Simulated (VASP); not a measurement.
# Quasiparticle energies of NaCl in VASP, part 3 of 5

How does the gap of NaCl change from the starting functional to GW? The cell is of the rock-salt type, one of the forms listed for this formula. The start is a cell from a database of measured crystal structures.

VASP 6.6.1, plane waves and PAW; the level of theory is named at each step.

So far, quasiparticle gap on the mesh (eV): step 4 (evGW0) 8.62. Also gap on the k-mesh (eV): step 3 (empty bands, functional PBE) 5.15.

The database entry behind the starting cell differs from later determinations by our own check (an axis about 0.4 % short against later determinations), so it need not match the best structure at ambient conditions.

**5. evGW**

This step: evGW on PBE; plane waves and PAW (Cl_GW, Na_sv_GW) (VASP 6.6.1).

The levels are updated in both G and W; wider gaps weaken the screening and open the gap further.

File INCAR:

```
SYSTEM = NaCl
PREC = Accurate
ENCUT = 400
ISMEAR = 0
SIGMA = 0.01
LREAL = .FALSE.
GGA = PE
NBANDS = 288
ALGO = EVGW
NELMGW = 4
ENCUTGW = 200
NOMEGA = 64
PRECFOCK = Fast
NBANDSGW = 16
LWAVE = .FALSE.
LCHARG = .FALSE.
```

File POSCAR:

```
NaCl
1.0
    0.0000000000      2.8100000000      2.8100000000
    2.8100000000      0.0000000000      2.8100000000
    2.8100000000      2.8100000000      0.0000000000
Cl Na
1 1
Direct
    0.5000000000      0.5000000000      0.5000000000
    0.0000000000      0.0000000000      0.0000000000
```

File KPOINTS:

```
Automatic mesh
0
Gamma
4 4 4
0 0 0
```

The projector-augmented-wave data sets are Cl_GW and Na_sv_GW (PBE family, release 64).

The run is started by

```sh
mpirun -np 8 vasp_std
```

The program printed:

```text
[banner, memory and clock lines left out]
running    8 mpi-ranks, on    1 nodes
 distrk:  each k-point on    8 cores,    1 groups
 distr:  one band on    1 cores,    8 groups

 POSCAR found type information on POSCAR ClNa
 POSCAR found :  2 types and       2 ions
 [... a notice as in an earlier step ...]

 [... a notice as in an earlier step ...]

 LDA part: xc-table for (Slater+PW92), standard interpolation
 found WAVECAR, reading the header
 POSCAR, INCAR and KPOINTS ok, starting setup
 FFT: planning ... GRIDC
 FFT: planning ... GRID_SOFT
 FFT: planning ... GRID
 reading WAVECAR
 the WAVECAR file was read successfully
 initial charge from wavefunction
 available memory per node:     71.18 GB, setting MAXMEM to     72892

 The Fermi energy was updated, please check that it is located mid-gap
 values below the HOMO (VB) or above the LUMO (CB) will cause erroneous energies
 E-fermi :   1.7043

 calculate exact exchange contribution
 the WAVEDER file was read successfully
energies w=
    0.000    0.000    1.242    0.000    2.481    0.000    3.714    0.000
    4.940    0.000    6.156    0.000    7.361    0.000    8.552    0.000
    9.729    0.000   10.891    0.000   12.037    0.000   13.167    0.000
   14.283    0.000   15.384    0.000   16.471    0.000   17.545    0.000
   18.608    0.000   19.661    0.000   20.705    0.000   21.743    0.000
   22.776    0.000   23.806    0.000   24.835    0.000   25.865    0.000
   26.900    0.000   27.940    0.000   28.989    0.000   30.050    0.000
   31.125    0.000   32.217    0.000   33.331    0.000   34.469    0.000
   35.636    0.000   36.836    0.000   38.074    0.000   39.355    0.000
   40.685    0.000   42.071    0.000   43.521    0.000   45.042    0.000
   46.646    0.000   48.344    0.000   50.148    0.000   52.074    0.000
   54.139    0.000   56.366    0.000   58.779    0.000   61.409    0.000
   64.292    0.000   67.474    0.000   71.009    0.000   74.968    0.000
   79.436    0.000   84.528    0.000   90.389    0.000   97.215    0.000
  105.268    0.000  114.918    0.000  126.691    0.000  141.371    0.000
  160.175    0.000  185.101    0.000  219.675    0.000  270.757    0.000
 responsefunction array rank=     296
 LDA part: xc-table for (Slater+PW92), standard interpolation

 min. memory requirement per mpi rank    192.7 MB, per node   1541.7 MB

 allocating   8 responsefunctions rank=   296
 shmem allocating  64 responsefunctions rank=   296
 response function shared by NCSHMEM nodes    1
 Doing            8  frequencies on each core in blocks of           64
NQ=   1    0.0000    0.0000    0.0000,
|.........|.........|.........|.........|.........|.........|.........|.........
 performed        360000 updates of chi_q(r,r)
 total number of BLAS operations        230.94 Gflops
NQ=   2    0.2500    0.0000    0.0000,
|.........|.........|.........|.........|.........|.........|.........|.........
 performed       1052000 updates of chi_q(r,r)
 total number of BLAS operations        693.47 Gflops
NQ=   3    0.5000    0.0000    0.0000,
|.........|.........|.........|.........|.........|.........|.........|.........
 performed       1578000 updates of chi_q(r,r)
 total number of BLAS operations       1004.99 Gflops
NQ=   4    0.2500    0.2500    0.0000,
|.........|.........|.........|.........|.........|.........|.........|.........
 performed       2205000 updates of chi_q(r,r)
 total number of BLAS operations       1427.31 Gflops
NQ=   5    0.5000    0.2500    0.0000,
|.........|.........|.........|.........|.........|.........|.........|.........
 performed       3044000 updates of chi_q(r,r)
 total number of BLAS operations       1965.31 Gflops
NQ=   6   -0.2500    0.2500    0.0000,
|.........|.........|.........|.........|.........|.........|.........|.........
 performed       3791000 updates of chi_q(r,r)
 total number of BLAS operations       2444.25 Gflops
NQ=   7    0.5000    0.5000    0.0000,
|.........|.........|.........|.........|.........|.........|.........|.........
 performed       4280000 updates of chi_q(r,r)
 total number of BLAS operations       2764.55 Gflops
NQ=   8   -0.2500    0.5000    0.2500,
|.........|.........|.........|.........|.........|.........|.........|.........
 performed       4916000 updates of chi_q(r,r)
 total number of BLAS operations       3164.03 Gflops
 resolving degeneracies of screened two electron integrals

 calculate QP shifts <psi_nk| G(iteration)W_0 |psi_nk>: iteration 1
 allocating   8 responsefunctions rank=   296
 shmem allocating  64 responsefunctions rank=   296
 response function shared by NCSHMEM nodes    1
 Doing            8  frequencies on each core in blocks of           64
NQ=   1    0.0000    0.0000    0.0000,
|.........|.........|.........|.........|.........|.........|.........|.........
 performed        360000 updates of chi_q(r,r)
 total number of BLAS operations        230.94 Gflops
NQ=   2    0.2500    0.0000    0.0000,
|.........|.........|.........|.........|.........|.........|.........|.........
 performed       1052000 updates of chi_q(r,r)
 total number of BLAS operations        693.47 Gflops
NQ=   3    0.5000    0.0000    0.0000,
|.........|.........|.........|.........|.........|.........|.........|.........
 performed       1578000 updates of chi_q(r,r)
 total number of BLAS operations       1004.99 Gflops
NQ=   4    0.2500    0.2500    0.0000,
|.........|.........|.........|.........|.........|.........|.........|.........
 performed       2205000 updates of chi_q(r,r)
 total number of BLAS operations       1427.31 Gflops
NQ=   5    0.5000    0.2500    0.0000,
|.........|.........|.........|.........|.........|.........|.........|.........
 performed       3044000 updates of chi_q(r,r)
 total number of BLAS operations       1965.31 Gflops
NQ=   6   -0.2500    0.2500    0.0000,
|.........|.........|.........|.........|.........|.........|.........|.........
 performed       3791000 updates of chi_q(r,r)
 total number of BLAS operations       2444.25 Gflops
NQ=   7    0.5000    0.5000    0.0000,
|.........|.........|.........|.........|.........|.........|.........|.........
 performed       4280000 updates of chi_q(r,r)
 total number of BLAS operations       2764.55 Gflops
NQ=   8   -0.2500    0.5000    0.2500,
|.........|.........|.........|.........|.........|.........|.........|.........
 performed       4916000 updates of chi_q(r,r)
 total number of BLAS operations       3164.03 Gflops
 resolving degeneracies of screened two electron integrals

 calculate QP shifts <psi_nk| G(iteration)W_0 |psi_nk>: iteration 2
 allocating   8 responsefunctions rank=   296
 shmem allocating  64 responsefunctions rank=   296
 response function shared by NCSHMEM nodes    1
 Doing            8  frequencies on each core in blocks of           64
NQ=   1    0.0000    0.0000    0.0000,
|.........|.........|.........|.........|.........|.........|.........|.........
 performed        360000 updates of chi_q(r,r)
 total number of BLAS operations        230.94 Gflops
NQ=   2    0.2500    0.0000    0.0000,
|.........|.........|.........|.........|.........|.........|.........|.........
 performed       1052000 updates of chi_q(r,r)
 total number of BLAS operations        693.47 Gflops
NQ=   3    0.5000    0.0000    0.0000,
|.........|.........|.........|.........|.........|.........|.........|.........
 performed       1578000 updates of chi_q(r,r)
 total number of BLAS operations       1004.99 Gflops
NQ=   4    0.2500    0.2500    0.0000,
|.........|.........|.........|.........|.........|.........|.........|.........
 performed       2205000 updates of chi_q(r,r)
 total number of BLAS operations       1427.31 Gflops
NQ=   5    0.5000    0.2500    0.0000,
|.........|.........|.........|.........|.........|.........|.........|.........
 performed       3044000 updates of chi_q(r,r)
 total number of BLAS operations       1965.31 Gflops
NQ=   6   -0.2500    0.2500    0.0000,
|.........|.........|.........|.........|.........|.........|.........|.........
 performed       3791000 updates of chi_q(r,r)
 total number of BLAS operations       2444.25 Gflops
NQ=   7    0.5000    0.5000    0.0000,
|.........|.........|.........|.........|.........|.........|.........|.........
 performed       4280000 updates of chi_q(r,r)
 total number of BLAS operations       2764.55 Gflops
NQ=   8   -0.2500    0.5000    0.2500,
|.........|.........|.........|.........|.........|.........|.........|.........
 performed       4916000 updates of chi_q(r,r)
 total number of BLAS operations       3164.03 Gflops
 resolving degeneracies of screened two electron integrals

 calculate QP shifts <psi_nk| G(iteration)W_0 |psi_nk>: iteration 3
 allocating   8 responsefunctions rank=   296
 shmem allocating  64 responsefunctions rank=   296
 response function shared by NCSHMEM nodes    1
 Doing            8  frequencies on each core in blocks of           64
NQ=   1    0.0000    0.0000    0.0000,
|.........|.........|.........|.........|.........|.........|.........|.........
 performed        360000 updates of chi_q(r,r)
 total number of BLAS operations        230.94 Gflops
NQ=   2    0.2500    0.0000    0.0000,
|.........|.........|.........|.........|.........|.........|.........|.........
 performed       1052000 updates of chi_q(r,r)
 total number of BLAS operations        693.47 Gflops
NQ=   3    0.5000    0.0000    0.0000,
|.........|.........|.........|.........|.........|.........|.........|.........
 performed       1578000 updates of chi_q(r,r)
 total number of BLAS operations       1004.99 Gflops
NQ=   4    0.2500    0.2500    0.0000,
|.........|.........|.........|.........|.........|.........|.........|.........
 performed       2205000 updates of chi_q(r,r)
 total number of BLAS operations       1427.31 Gflops
NQ=   5    0.5000    0.2500    0.0000,
|.........|.........|.........|.........|.........|.........|.........|.........
 performed       3044000 updates of chi_q(r,r)
 total number of BLAS operations       1965.31 Gflops
NQ=   6   -0.2500    0.2500    0.0000,
|.........|.........|.........|.........|.........|.........|.........|.........
 performed       3791000 updates of chi_q(r,r)
 total number of BLAS operations       2444.25 Gflops
NQ=   7    0.5000    0.5000    0.0000,
|.........|.........|.........|.........|.........|.........|.........|.........
 performed       4280000 updates of chi_q(r,r)
 total number of BLAS operations       2764.55 Gflops
NQ=   8   -0.2500    0.5000    0.2500,
|.........|.........|.........|.........|.........|.........|.........|.........
 performed       4916000 updates of chi_q(r,r)
 total number of BLAS operations       3164.03 Gflops
 resolving degeneracies of screened two electron integrals

 calculate QP shifts <psi_nk| G(iteration)W_0 |psi_nk>: iteration 4
 entering main loop
```

It took 87 s on 8 MPI ranks of Intel Xeon 6975P-C (Granite Rapids), shared host; peak memory 2.3 GiB.

OUTCAR, selected parts (step 5):

```text
   NELECT =      16.0000    total number of electrons

 E-fermi :   1.7043

 QP shifts <psi_nk| G(iteration)W_0 |psi_nk>: iteration 2
 k-point   1 :       0.0000    0.0000    0.0000
  band No. old QP-enery  QP-energies   sigma(KS)   T+V_ion+V_H  V^pw_x(r,r')   Z            occupation Imag(sigma)
    ...
      5     -15.1962     -16.2853     -18.1040       1.4078     -24.2361       0.7260       2.0000       0.7407
      6      -2.9873      -3.6105     -17.3950      13.6625     -18.9062       0.8363       2.0000       0.0848
      7      -2.9873      -3.6105     -17.3950      13.6625     -18.9062       0.8363       2.0000       0.0848
      8      -2.9873      -3.6105     -17.3950      13.6625     -18.9062       0.8363       2.0000       0.0848
      9       5.1244       5.4285      -6.9770      12.4454      -4.0622       0.8840       0.0000      -0.0879
     10      11.3277      11.7116      -6.7152      18.4816      -3.5114       0.8748       0.0000      -0.1066
     11      11.3277      11.7116      -6.7152      18.4816      -3.5114       0.8748       0.0000      -0.1066
     12      11.3277      11.7116      -6.7152      18.4816      -3.5114       0.8748       0.0000      -0.1066
    ...

 k-point   2 :       0.2500    0.0000    0.0000
  band No. old QP-enery  QP-energies   sigma(KS)   T+V_ion+V_H  V^pw_x(r,r')   Z            occupation Imag(sigma)
    ...
      5     -15.0161     -16.1113     -18.3376       1.8100     -24.4146       0.7246       2.0000       0.7035
      6      -4.2087      -4.8783     -16.0991      11.0896     -17.7109       0.8362       2.0000       0.0965
      7      -3.1526      -3.7816     -17.2434      13.3390     -18.7746       0.8366       2.0000       0.0865
      8      -3.1526      -3.7816     -17.2434      13.3390     -18.7746       0.8366       2.0000       0.0865
      9       6.6552       6.9790      -7.4847      14.5090      -4.5050       0.8772       0.0000      -0.0925
     10      10.1491      10.5295      -6.9397      17.5251      -3.7718       0.8719       0.0000      -0.1078
     11      11.7047      12.1068      -7.1832      19.3497      -3.9292       0.8707       0.0000      -0.1106
     12      11.7047      12.1068      -7.1832      19.3497      -3.9292       0.8707       0.0000      -0.1106
    ...

 QP shifts <psi_nk| G(iteration)W_0 |psi_nk>: iteration 3
 k-point   1 :       0.0000    0.0000    0.0000
  band No. old QP-enery  QP-energies   sigma(KS)   T+V_ion+V_H  V^pw_x(r,r')   Z            occupation Imag(sigma)
    ...
      5     -16.2853     -16.7092     -18.2712       1.4078     -24.2361       0.7333       2.0000       0.6419
      6      -3.6105      -3.7679     -17.4586      13.6625     -18.9062       0.8482       2.0000       0.0754
      7      -3.6105      -3.7679     -17.4586      13.6625     -18.9062       0.8482       2.0000       0.0754
      8      -3.6105      -3.7679     -17.4586      13.6625     -18.9062       0.8482       2.0000       0.0754
      9       5.4285       5.5132      -6.9220      12.4454      -4.0622       0.8921       0.0000      -0.0821
     10      11.7116      11.8149      -6.6531      18.4816      -3.5114       0.8832       0.0000      -0.0979
     11      11.7116      11.8149      -6.6531      18.4816      -3.5114       0.8832       0.0000      -0.0979
     12      11.7116      11.8149      -6.6531      18.4816      -3.5114       0.8832       0.0000      -0.0979
    ...

 QP shifts <psi_nk| G(iteration)W_0 |psi_nk>: iteration 4
 k-point   1 :       0.0000    0.0000    0.0000
  band No. old QP-enery  QP-energies   sigma(KS)   T+V_ion+V_H  V^pw_x(r,r')   Z            occupation Imag(sigma)
    ...
      5     -16.7092     -16.8321     -18.2845       1.4078     -24.2361       0.7338       2.0000       0.6385
      6      -3.7679      -3.8077     -17.4771      13.6625     -18.9062       0.8512       2.0000       0.0730
      7      -3.7679      -3.8077     -17.4771      13.6625     -18.9062       0.8512       2.0000       0.0730
      8      -3.7679      -3.8077     -17.4771      13.6625     -18.9062       0.8512       2.0000       0.0730
      9       5.5132       5.5354      -6.9073      12.4454      -4.0622       0.8941       0.0000      -0.0805
     10      11.8149      11.8415      -6.6366      18.4816      -3.5114       0.8854       0.0000      -0.0958
     11      11.8149      11.8415      -6.6366      18.4816      -3.5114       0.8854       0.0000      -0.0958
     12      11.8149      11.8415      -6.6366      18.4816      -3.5114       0.8854       0.0000      -0.0958
    ...

[... 16 parts as in an earlier step ...]

[... 22 further parts left out ...]
```

Numbers from this step:

```yaml
quasiparticle_gap_on_the_mesh: 9.343 eV
smallest_direct_quasiparticle_gap_on_the_mesh: 9.343 eV
```

QP gap by iteration, by row:

| iteration | gap (eV) | direct gap (eV) |
| --- | --- | --- |
| 1 | 8.112 | 8.112 |
| 2 | 9.039 | 9.039 |
| 3 | 9.281 | 9.281 |
| 4 | 9.343 | 9.343 |

GW takes the gap from 5.155 to 9.343 eV. That is +720 meV against evGW0 on PBE. The last pass still moved it by +62 meV. The value holds for 288 bands, ENCUTGW = 200 eV and this mesh, and isn't shown to be converged in them.

**Going back to the frequency grid**

The main run discussed here is from an earlier part, so its input isn't shown above.

One setting of the run of evGW0 on PBE for NaCl with 288 bands and a gap of 8.623 eV needs a second look, although the log doesn't warn of it: the frequency grid. NOMEGA = 64 has to cover frequencies up to 271 eV, and near 10 eV its points are 1.16 eV apart. A coarse grid also brings a wide broadening, because the default CSHIFT goes as OMEGAMAX/NOMEGA, and that shifts the quasiparticle levels.

The cure is more frequencies, with the end of the grid's dense part (OMEGAMAX) set by hand. CSHIFT is fixed as well, or the broadening would change with every grid. After a fresh ground state and empty bands, the GW step runs with these changes:

```diff
-NOMEGA = 64
+NOMEGA = 384
+MAXMEM = 1400
+OMEGAMAX = 30
+CSHIFT = 0.2
```

MAXMEM only caps each rank's memory. Started by `mpirun -np 8 vasp_std`, it gives these band edges in OUTCAR:

```text
 k-point   1 :       0.0000    0.0000    0.0000
  band No. old QP-enery  QP-energies   sigma(KS)   T+V_ion+V_H  V^pw_x(r,r')   Z            occupation Imag(sigma)
    ...
      8      -3.3824      -3.3932     -17.0584      13.6625     -18.9062       0.7984       2.0000       0.0244
      9       5.1957       5.1957      -7.2497      12.4454      -4.0622       0.8573       0.0000      -0.0372
```

All runs of the test:

| run | NOMEGA | OMEGAMAX (eV) | CSHIFT (eV) | spacing near 10 eV (eV) | gap (eV) | wall time |
| --- | --- | --- | --- | --- | --- | --- |
| first run | 64 | default | default | 1.16 | 8.623 | 88 s |
| the same again | 64 | default | default | 1.16 | 8.623 | 5.5 min |
| test | 192 | 30 | 0.4 | 0.30 | 8.602 | 7.9 min |
| test | 192 | 30 | 0.2 | 0.30 | 8.589 | 8 min |
| rerun | 384 | 30 | 0.2 | 0.15 | 8.589 | 11 min |

Doubling the grid from 192 to 384 points moves the gap by under 1 meV. Halving the broadening from 0.4 to 0.2 eV moves it by 13 meV. The rerun is thus converged in the frequency integration to about 0.02 eV. The first run was on 8 MPI ranks of Intel Xeon 6975P-C (Granite Rapids), shared host. The new runs used another build of VASP 6.6.1, on 8 MPI ranks of AMD EPYC (Zen 4) in a virtual machine, shared host.

Each of these GW runs was repeated in this way:

| run | first gap (eV) | rerun (eV) | change (eV) | NOMEGA | last doubling (eV) | wall time, on various hosts |
| --- | --- | --- | --- | --- | --- | --- |
| evGW0 on PBE | 8.623 | 8.589 | -0.034 | 64 → 384 | 0.000 | 88 s (8 ranks) → 11 min (8 ranks) |
| evGW on PBE (step 5) | 9.343 | 9.330 | -0.013 | 64 → 384 | -0.005 | 87 s (8 ranks) → 5.6 min (8 ranks) |

The gaps move by -0.034 to -0.013 eV. The reruns' values replace the first ones, but for the doubts below. Anything else that rests on VASP's first quasiparticle levels still carries the first grid's error. Convergence in the bands, the response cutoff and the k mesh is a separate matter, which this test doesn't settle.

- EvGW on PBE (step 5). The last of its 4 passes still moves the gap by 0.06 eV, so it hasn't reached self-consistency.

(Part 3 of 5 ends here.)

[Lines on the potential files, build, host, timing and source positions are cut from VASP's logs without a mark.]

[Logs are printed without paths, hosts, clocks, repeated set-up lines and the standing remarks that a program may print on its own settings, such as how far it seeks lower states.]

[Hosts, paths, dates, database ids (printed as entryN), source tags and the programs' standing remarks are cut or masked in the printed files.]

[Pressures printed for these runs are not shown converged in the cutoff: they can be off by several GPa and have the wrong sign.]

[In band tables of VASP the shares of atoms and orbitals are scaled to a sum of 1 inside the atoms' spheres.]
